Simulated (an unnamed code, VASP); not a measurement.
# SnSe2 in two plane-wave programs

One calculation is typed for both programs; each brings its own data sets. How far apart do they land? The cell is taken from a series of runs on this material, whose earlier steps may have relaxed, scaled, displaced or heated it; both programs get it as it stands.

Program: the unnamed code. Level of theory: plane waves, with VASP 6.6.1 beside it; PBE. Results are calculated unless marked as measured.

### Step 1. The starting structure

The cell holds 3 atoms: 1 Sn and 2 Se. Its edges and angles: a = 3.958 Å, b = 3.958 Å, c = 30.460 Å, α = 90.0°, β = 90.0°, γ = 90.2°. It derives from SnSe2. Vacuum lies along c.

### Step 2. VASP: zone-centre phonons, PBE

Second derivatives magnify differences that forces hide, and they need a tight electronic threshold.

Lines of VASP's logs that name or quote its potential files are left out.

The input, INCAR:

```
SYSTEM = SnSe2
PREC = Accurate
ENCUT = 500
EDIFF = 1E-08
NELM = 120
ISMEAR = 0
SIGMA = 0.01
LREAL = .FALSE.
ALGO = Normal
GGA = PE
NBANDS = 19
LORBIT = 11
LWAVE = .FALSE.
LCHARG = .FALSE.
ISIF = 2
LDIPOL = .TRUE.
IDIPOL = 3
DIPOL = 0.5 0.5 0.328
LVHAR = .TRUE.
IBRION = 8
LEPSILON = .TRUE.
LASPH = .TRUE.
GGA_COMPAT = .FALSE.
EFERMI = MIDGAP
NELMDL = -8
KPAR = 2
```

The input, POSCAR:

```
SnSe2
1.0
    3.8251668534      1.0176642706      0.0000000000
   -1.0312603158      3.8215238040      0.0000000000
    0.0000000000      0.0000000000     30.4600000000
Sn Se
1 2
Direct
    0.3888888889      0.6111111111      0.3282994091
    0.8888888889      0.6111111111      0.3825398980
    0.3888888889      0.1111111111      0.2740589202
```

The input, KPOINTS:

```
Automatic mesh
0
Gamma
8 8 1
0 0 0
```

Potentials, in the order of the species: Sn_d and Se (PBE family, release 64).

The run is started by

```sh
$ mpirun -np 2 vasp_std
```

Numbers of over 12 decimals in the logs are rounded to 6 here.

Log:

```text
[banner, memory and clock lines left out]
running    2 mpi-ranks, on    1 nodes
 distrk:  each k-point on    1 cores,    2 groups
 distr:  one band on    1 cores,    1 groups

 POSCAR found type information on POSCAR SnSe
 POSCAR found :  2 types and       3 ions
 LDA part: xc-table for (Slater+PW92), standard interpolation
 POSCAR, INCAR and KPOINTS ok, starting setup
 FFT: planning ... GRIDC
 FFT: planning ... GRID_SOFT
 FFT: planning ... GRID
 WAVECAR not read
 entering main loop
       N       E                     dE             d eps       ncg     rms          rms(c)
DAV:   1     0.172710011640E+03    0.17271E+03   -0.97108E+03   966   0.943E+02
DAV:   2     0.110675343827E+02   -0.16164E+03   -0.15855E+03  1048   0.208E+02
DAV:   3    -0.115738334232E+02   -0.22641E+02   -0.22577E+02  1042   0.847E+01
DAV:   4    -0.121450495592E+02   -0.57122E+00   -0.57053E+00   973   0.174E+01
DAV:   5    -0.121579814017E+02   -0.12932E-01   -0.12931E-01  1157   0.288E+00
DAV:   6    -0.121583221473E+02   -0.34075E-03   -0.34074E-03  1052   0.391E-01
DAV:   7    -0.121583337022E+02   -0.11555E-04   -0.11555E-04  1181   0.586E-02
DAV:   8    -0.121583338015E+02   -0.99368E-07   -0.99216E-07  1058   0.606E-03    0.509E+00
DAV:   9    -0.117482322671E+02    0.41010E+00   -0.87407E-01  1230   0.850E+00    0.335E+00
DAV:  10    -0.117016568247E+02    0.46575E-01   -0.33657E-01  1002   0.327E+00    0.621E-01
DAV:  11    -0.116969866646E+02    0.46702E-02   -0.37272E-02  1079   0.175E+00    0.288E-01
DAV:  12    -0.116973288230E+02   -0.34216E-03   -0.41950E-03   943   0.419E-01    0.105E-01
DAV:  13    -0.116973212369E+02    0.75862E-05   -0.16216E-04  1200   0.994E-02    0.527E-02
DAV:  14    -0.116973292091E+02   -0.79722E-05   -0.23651E-04   930   0.624E-02    0.108E-02
[...]
DAV:  23    -0.116977183473E+02   -0.99049E-06   -0.58039E-09   925   0.343E-04    0.139E-04
DAV:  24    -0.116977206067E+02   -0.22594E-05   -0.31649E-08   723   0.460E-04    0.171E-04
DAV:  25    -0.116977210563E+02   -0.44965E-06   -0.36574E-10   903   0.199E-04    0.419E-05
DAV:  26    -0.116977214034E+02   -0.34708E-06    0.12447E-09   812   0.920E-05    0.282E-05
DAV:  27    -0.116977215405E+02   -0.13714E-06    0.18725E-09   770   0.565E-05    0.157E-05
DAV:  28    -0.116977215870E+02   -0.46466E-07    0.19707E-09   714   0.280E-05    0.112E-05
DAV:  29    -0.116977216095E+02   -0.22543E-07    0.19856E-09   674   0.168E-05    0.282E-06
DAV:  30    -0.116977216150E+02   -0.54692E-08    0.20090E-09   616   0.892E-06
   1 F= -.11697722E+02 E0= -.11697722E+02  d E =0.000000E+00
 Linear response reoptimize wavefunctions to high precision
DAV:   1    -0.116977216190E+02   -0.40350E-08    0.20166E-09   686   0.609E-06
DAV:   2    -0.116977216190E+02    0.18190E-10    0.20132E-09   632   0.267E-06
DAV:   3    -0.116977216189E+02    0.72760E-10    0.20071E-09   536   0.153E-06
 Linear response G [H, r] |phi>, progress :
  Direction:   1
       N       E                     dE             d eps       ncg     rms
RMM:   1    -0.599899604270E+02   -0.59990E+02    0.10460E+03   957   0.313E+02
RMM:   2    -0.813400625180E+02   -0.21350E+02   -0.72632E+01  1600   0.454E+01
RMM:   3    -0.817786182176E+02   -0.43856E+00   -0.34253E+00  1598   0.119E+01
RMM:   4    -0.818195478838E+02   -0.40930E-01   -0.48091E-01  1751   0.401E+00
RMM:   5    -0.818248080537E+02   -0.52602E-02   -0.10552E-01  1825   0.152E+00
RMM:   6    -0.818249533165E+02   -0.14526E-03   -0.15797E-02  1813   0.520E-01
RMM:   7    -0.818251340065E+02   -0.18069E-03   -0.23945E-03  1854   0.178E-01
RMM:   8    -0.818251332198E+02    0.78667E-06   -0.21892E-04  1832   0.553E-02
RMM:   9    -0.818251355482E+02   -0.23284E-05   -0.23482E-05  1862   0.195E-02
RMM:  10    -0.818251354511E+02    0.97125E-07    0.25996E-04  1827   0.665E-03
RMM:  11    -0.818251357249E+02   -0.27380E-06    0.14683E-04  1804   0.284E-03
RMM:  12    -0.818251356703E+02    0.54578E-07    0.54597E-05  1748   0.136E-03
RMM:  13    -0.818251357042E+02   -0.33960E-07   -0.30754E-06  1597   0.729E-04
RMM:  14    -0.818251356970E+02    0.72324E-08    0.11974E-05  1264   0.484E-04
RMM:  15    -0.818251357302E+02   -0.33209E-07    0.67697E-06  1089   0.382E-04
[...]
RMM:  20    -0.192495854627E+00   -0.17446E-05    0.16780E-06  2339   0.155E-04    0.152E-05
RMM:  21    -0.192495687028E+00    0.16760E-06   -0.61887E-07  1411   0.440E-05    0.886E-06
 change of polarisation eV/A/(eV/A) component  3 :     0.000    -0.000     0.442
 dielectric tensor                  component  3 :     0.000    -0.000     1.168
 Linear response DOF=           5
 Linear response progress:
  Degree of freedom:   1/  5
       N       E                     dE             d eps       ncg     rms          rms(c)
RMM:   1    -0.210162641388E+00   -0.21016E+00    0.84358E-01  1541   0.141E+01
RMM:   2    -0.215956623718E+00   -0.57940E-02   -0.17389E-02  2325   0.969E-01    0.843E-02
RMM:   3    -0.215939321099E+00    0.17303E-04   -0.15377E-03  2521   0.264E-01    0.447E-02
RMM:   4    -0.215722661953E+00    0.21666E-03   -0.14436E-04  2570   0.875E-02    0.197E-02
RMM:   5    -0.215619617410E+00    0.10304E-03   -0.25047E-05  2484   0.345E-02    0.484E-03
RMM:   6    -0.215619168526E+00    0.44888E-06   -0.34431E-06  2773   0.126E-02    0.229E-03
[...]
RMM:  11    -0.227632400582E+00   -0.13900E-04   -0.30186E-06  2669   0.330E-03    0.479E-04
RMM:  12    -0.227636994987E+00   -0.45944E-05   -0.48727E-07  2671   0.201E-03    0.175E-04
RMM:  13    -0.227637100137E+00   -0.10515E-06    0.29562E-07  2776   0.874E-04    0.122E-04
RMM:  14    -0.227635900614E+00    0.11995E-05   -0.13027E-07  2693   0.719E-04    0.716E-05
RMM:  15    -0.227635306729E+00    0.59388E-06   -0.22457E-07  2732   0.276E-04    0.486E-05
RMM:  16    -0.227634279262E+00    0.10275E-05   -0.84518E-08  2710   0.265E-04    0.214E-05
RMM:  17    -0.227633833436E+00    0.44583E-06   -0.21104E-07  2761   0.883E-05    0.151E-05
RMM:  18    -0.227633195517E+00    0.63792E-06   -0.86540E-09  2636   0.833E-05    0.104E-05
RMM:  19    -0.227633093070E+00    0.10245E-06   -0.62193E-08  2683   0.337E-05    0.656E-06
RMM:  20    -0.227633019017E+00    0.74053E-07   -0.30970E-09  2681   0.270E-05    0.296E-06
RMM:  21    -0.227633015881E+00    0.31354E-08   -0.78139E-09  2765   0.104E-05    0.187E-06
 first order change of Fermi-energy   0.31555E+00
 force on displaced ion       1 direction 3 :   0.000   0.000 -14.030
 Born effective charge ion    1 direction 3 :   0.000   0.000   2.642
 Linear response progress:
  Degree of freedom:   3/  5
       N       E                     dE             d eps       ncg     rms          rms(c)
RMM:   1    -0.838030457223E-01   -0.83803E-01    0.59291E-02  2875   0.150E+00
RMM:   2    -0.810713577415E-01    0.27317E-02   -0.37377E-03  2215   0.368E-01    0.106E-01
RMM:   3    -0.812668218099E-01   -0.19546E-03   -0.38545E-04  2337   0.118E-01    0.528E-02
RMM:   4    -0.815506294160E-01   -0.28381E-03   -0.13319E-04  2494   0.621E-02    0.106E-02
RMM:   5    -0.815498804880E-01    0.74893E-06   -0.64923E-06  2537   0.164E-02    0.423E-03
RMM:   6    -0.815353808303E-01    0.14500E-04   -0.88977E-07  2685   0.506E-03    0.195E-03
RMM:   7    -0.815407504899E-01   -0.53697E-05   -0.22113E-07  2583   0.195E-03    0.324E-04
RMM:   8    -0.815420398177E-01   -0.12893E-05   -0.31643E-07  2649   0.575E-04    0.972E-05
RMM:   9    -0.815420574904E-01   -0.17673E-07   -0.30964E-08  2526   0.240E-04    0.293E-05
RMM:  10    -0.815421378711E-01   -0.80381E-07    0.35643E-07  2838   0.767E-05    0.117E-05
RMM:  11    -0.815422161362E-01   -0.78265E-07    0.11072E-08  2564   0.320E-05    0.298E-06
RMM:  12    -0.815422105300E-01    0.56062E-08    0.28516E-08  2863   0.101E-05    0.134E-06
 first order change of Fermi-energy  -0.15024E-03
 force on displaced ion       2 direction 1 :  -6.364  -1.518   0.004
 Born effective charge ion    2 direction 1 :  -2.746  -0.521  -0.000
 Linear response progress:
  Degree of freedom:   4/  5
       N       E                     dE             d eps       ncg     rms          rms(c)
RMM:   1    -0.833850209109E-01   -0.83385E-01    0.54910E-02  2875   0.121E+00
RMM:   2    -0.821013025692E-01    0.12837E-02   -0.26251E-03  2235   0.225E-01    0.663E-02
RMM:   3    -0.821058499785E-01   -0.45474E-05   -0.15088E-04  2466   0.653E-02    0.389E-02
RMM:   4    -0.822111051391E-01   -0.10526E-03   -0.54552E-05  2496   0.397E-02    0.812E-03
RMM:   5    -0.822568778346E-01   -0.45773E-04   -0.40751E-06  2635   0.127E-02    0.255E-03
RMM:   6    -0.822676733106E-01   -0.10795E-04   -0.44954E-07  2620   0.344E-03    0.857E-04
RMM:   7    -0.822667639685E-01    0.90934E-06   -0.66829E-08  2631   0.137E-03    0.187E-04
RMM:   8    -0.822662110276E-01    0.55294E-06    0.19940E-08  2679   0.383E-04    0.795E-05
RMM:   9    -0.822660312422E-01    0.17979E-06   -0.67141E-08  2635   0.157E-04    0.228E-05
RMM:  10    -0.822660479930E-01   -0.16751E-07   -0.93016E-08  2802   0.514E-05    0.105E-05
RMM:  11    -0.822661148649E-01   -0.66872E-07   -0.18963E-08  2557   0.252E-05    0.382E-06
RMM:  12    -0.822661057922E-01    0.90727E-08    0.10810E-08  2736   0.890E-06    0.934E-07
 first order change of Fermi-energy  -0.78760E-04
 force on displaced ion       2 direction 2 :  -1.518  -1.060  -0.000
 Born effective charge ion    2 direction 2 :  -0.522  -0.923   0.000
 Linear response progress:
  Degree of freedom:   5/  5
       N       E                     dE             d eps       ncg     rms          rms(c)
RMM:   1    -0.113986646940E+00   -0.11399E+00    0.23875E-02  2745   0.183E+00
RMM:   2    -0.101232026005E+00    0.12755E-01   -0.75330E-03  2465   0.460E-01    0.127E-01
RMM:   3    -0.100033290166E+00    0.11987E-02   -0.16936E-03  2394   0.176E-01    0.698E-02
RMM:   4    -0.999657813283E-01    0.67509E-04   -0.10679E-04  2511   0.568E-02    0.385E-02
RMM:   5    -0.100062136736E+00   -0.96355E-04   -0.74951E-05  2508   0.381E-02    0.970E-03
RMM:   6    -0.100137541230E+00   -0.75404E-04   -0.51129E-06  2621   0.132E-02    0.490E-03
RMM:   7    -0.100206255606E+00   -0.68714E-04   -0.26483E-06  2576   0.660E-03    0.163E-03
RMM:   8    -0.100228865527E+00   -0.22610E-04   -0.63274E-07  2439   0.288E-03    0.104E-03
RMM:   9    -0.100276113579E+00   -0.47248E-04   -0.18680E-06  2448   0.363E-03    0.603E-04
RMM:  10    -0.100287499790E+00   -0.11386E-04   -0.41935E-07  2570   0.173E-03    0.288E-04
RMM:  11    -0.100295847091E+00   -0.83473E-05   -0.55270E-07  2676   0.123E-03    0.184E-04
RMM:  12    -0.100298492126E+00   -0.26450E-05   -0.73076E-07  2684   0.104E-03    0.831E-05
RMM:  13    -0.100298446415E+00    0.45711E-07   -0.33918E-07  2788   0.326E-04    0.559E-05
RMM:  14    -0.100297978045E+00    0.46837E-06   -0.13477E-07  2473   0.364E-04    0.396E-05
[...]
RMM:  18    -0.100296003108E+00    0.74287E-07   -0.20272E-07  2636   0.258E-05    0.202E-06
RMM:  19    -0.100296007399E+00   -0.42911E-08   -0.22567E-07  2633   0.152E-05    0.965E-07
RMM:  20    -0.100296026129E+00   -0.18730E-07   -0.19704E-07  2540   0.536E-06    0.647E-07
RMM:  21    -0.100296101295E+00   -0.75166E-07   -0.18249E-07  2326   0.670E-06    0.564E-07
RMM:  22    -0.100296118638E+00   -0.17343E-07   -0.18343E-07  1914   0.239E-06    0.497E-07
RMM:  23    -0.100296160431E+00   -0.41793E-07   -0.18669E-07  2244   0.334E-06    0.163E-07
RMM:  24    -0.100296166382E+00   -0.59507E-08   -0.18630E-07  1398   0.158E-06    0.120E-07
RMM:  25    -0.100296170281E+00   -0.38993E-08   -0.18673E-07  1450   0.179E-06    0.336E-08
 first order change of Fermi-energy   0.26813E+00
 force on displaced ion       2 direction 3 :   0.000   0.000 -10.407
 Born effective charge ion    2 direction 3 :   0.000   0.000   0.859
 Born effective charges drift removed
 Linear response finished
```

### A fault in the set-up: the dipole correction in a response run

The input of VASP's phonon run in step 2 combines linear response (IBRION = 8) with the dipole correction (LDIPOL). VASP doesn't warn of that, but in this version the combination can spoil the modes that move atoms along the normal. The modes show it: a free slab can be moved in any direction at no cost, so three of them must be zero, yet only two lie within 10 cm⁻¹ of zero.

The rerun leaves the dipole correction out. Changes to INCAR:

```diff
-LDIPOL = .TRUE.
-IDIPOL = 3
-DIPOL = 0.5 0.5 0.328
-LVHAR = .TRUE.
-KPAR = 2
+KPAR = 8
```

KPAR shares the k points among the ranks. The runs side by side:

| run | LDIPOL | ε∞ zz |
| --- | --- | --- |
| first run | on | 1.168 |
| rerun | off | 1.201 |
| finite displacements | on | none |

The modes in cm⁻¹, with imaginary ones negative and each column sorted, so that a row need not be the same vibration throughout:

| no. | first run | rerun | finite displacements |
| --- | --- | --- | --- |
| 1 | -31.2 | -0.4 | -0.2 |
| 2 | -0.4 | -0.2 | -0.1 |
| 3 | -0.2 | 0.0 | 0.0 |
| 4 | 55.7 | 55.7 | 55.8 |
| 5 | 56.1 | 56.1 | 56.0 |
| 6 | 181.8 | 181.5 | 181.5 |
| 7 | 192.7 | 192.7 | 192.7 |
| 8 | 192.8 | 192.8 | 192.8 |
| 9 | 267.8 | 272.6 | 272.9 |

Finite displacements (IBRION = 6) are an independent check, and do work with the dipole correction. Row by row, the rerun and that check differ by at most 0.3 cm⁻¹. The two values of ε∞ zz fit that account: referred to the field in the vacuum, the rerun's ε becomes 2 - 1/ε = 1.168. The first run was on 2 MPI ranks of Intel Xeon 6975P-C (Granite Rapids), shared host. The new runs used another build of VASP 6.6.1, on 8 MPI ranks of AMD EPYC (Zen 4) in a virtual machine, shared host.

Row by row, the first run and the rerun differ most at no. 1 (-31.2 against -0.4 cm⁻¹). ε∞ zz goes from 1.168 to 1.201 (+2.9 %). These values supersede the first ones. Other numbers and conclusions above still rest on the first settings, and may be off too.

(Continued in part 2 of 3.)

[Lines on the potential files, build, host, timing and source positions are cut from VASP's logs without a mark.]

[Logs are printed without paths, hosts, clocks, repeated set-up lines and the standing remarks that a program may print on its own settings, such as how far it seeks lower states.]

[Hosts, paths, dates, database ids (printed as entryN), source tags and the programs' standing remarks are cut or masked in the printed files.]

[VASP runs that did not converge can be left out without a line of their own.]
